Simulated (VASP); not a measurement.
Set up this calculation in VASP 6.6.1, as the native input.

```
Task                            : G0W0 quasiparticle levels
Functional                      : LDA
Potentials or basis             : VASP PAW LDA potentials, release 64 (Mo_sv_GW, S_GW)
Cutoff                          : 500 eV
k mesh                          : 4 × 4 × 4
Occupations                     : gaussian, width 0.01 eV
Spin                            : no spin polarisation
Dipole correction               : no
GW scheme                       : G0W0
GW iterations                   : 1
Cutoff of the response function : 80
Frequency points                : 48
Empty bands                     : 60
Further INCAR settings          : ALGO = EVGW0; EDIFF = 1e-08; NBANDS = 73
```

Crystal: MoS2.

```xyz
3
Lattice="1.5876 0.9166 6.1939 -1.5876 0.9166 6.1939 0.0000 -1.8332 6.1939" Properties=species:S:1:pos:R:3 pbc="T T T"
Mo    0.0000    0.0000   -0.0003
S     0.0000    0.0000    7.7486
S     0.0000    0.0000    4.6395
```

These files were run (other wordings do the same):

POSCAR

```
MoS2
1.0
    1.5875907347      0.9165959380      6.1939395993
   -1.5875907347      0.9165959380      6.1939395993
    0.0000000000     -1.8331918760      6.1939395993
Mo S
1 2
Direct
   -0.0000146007     -0.0000146007     -0.0000146007
    0.4170015121      0.4170015121      0.4170015121
    0.2496797553      0.2496797553      0.2496797553
```

INCAR.step1

```
ALGO = Normal
EDIFF = 1E-8
ENCUT = 500
GGA = CA
ISMEAR = 0
LASPH = True
LCHARG = False
LREAL = False
LWAVE = True
NELM = 100
PREC = Accurate
SIGMA = 0.01
```

INCAR.step2

```
ALGO = Exact
EDIFF = 1E-8
ENCUT = 500
GGA = CA
ISMEAR = 0
ISTART = 1
LASPH = True
LCHARG = False
LOPTICS = True
LREAL = False
LWAVE = True
NBANDS = 73
NELM = 1
PREC = Accurate
SIGMA = 0.01
```

INCAR.step3

```
ALGO = EVGW0
EDIFF = 1E-8
ENCUT = 500
ENCUTGW = 80.0
GGA = CA
ISMEAR = 0
ISTART = 1
LASPH = True
LCHARG = False
LREAL = False
LWAVE = False
NBANDS = 73
NBANDSGW = 21
NELMGW = 1
NOMEGA = 48
PREC = Accurate
PRECFOCK = Fast
SIGMA = 0.01
```

KPOINTS

```
k-points
0
Gamma
  4 4 4
```

Potentials or basis: VASP PAW LDA potentials, release 64 (Mo_sv_GW, S_GW).

Command:

```console
$ cat potpaw_LDA.64/Mo_sv_GW/POTCAR potpaw_LDA.64/S_GW/POTCAR > POTCAR
$ cp INCAR.step1 INCAR
$ mpirun -np 1 vasp_std > vasp.out
$ cp INCAR.step2 INCAR
$ mpirun -np 1 vasp_std > vasp.out
$ cp INCAR.step3 INCAR
$ mpirun -np 1 vasp_std > vasp.out
```

Results of the run:

```yaml
Quasiparticle_gap: 1.73 eV
Least_direct_quasiparticle_gap: 2.73 eV
Band_gap_of_the_starting_levels_on_the_mesh: 1.17 eV
Least_direct_gap_of_the_starting_levels_on_the_mesh: 2.09 eV
```

Caveat: the k points lie up to 0.58 Å⁻¹ apart; screening cutoff and mesh are small and nothing is extrapolated, so the quasiparticle values aren't converged.

It took 40 min on 1 thread of Intel Xeon 8259CL, with other jobs on the host, peak memory 0.72 GiB.

Follow-up:

There is a warning in the output of the VASP run above:

```
Automatic setting of frequency mesh for GW failed. Frequency mesh
properly not suitable for determining QP energies. Consider
increasing number of kpoints.
```

The frequency grid, with NOMEGA = 48 and OMEGAMAX left to VASP, is too coarse for a Kohn–Sham gap of 1.17 eV. By default VASP stretches the grid to reach the deepest valence level, and Mo_sv_GW holds deep semicore states, so few points are left for the transitions near the gap. The warning speaks of k-points, but it appears when OMEGAMAX/NOMEGA is more than about half the Kohn–Sham gap, and a denser frequency grid ends it on the same k mesh.

So the calculation was run again with these lines in the INCAR, and nothing else changed:

```
NOMEGA = 96
OMEGAMAX = 30
```

The warning no longer appears. A third run, with NOMEGA = 192, tests whether that is enough.

|  | first run | second run | third run |
| --- | --- | --- | --- |
| quasiparticle gap (eV) | 1.73 | 1.60 | 1.59 |
| least direct quasiparticle gap (eV) | 2.73 | 2.58 | 2.57 |

The coarse grid made the gap 0.13 eV wider than the second run's. Refining further moves it by only 0.01 eV, so about 1.59 eV is the value to keep from these settings. The k mesh, the bands and the response cutoff are unchanged, so this says nothing about their convergence.

All runs used VASP 6.6.1, the later ones in a build with local bug fixes that don't change this comparison. The second took 14 min on one core of an Intel Xeon 6975P-C, on a shared host.
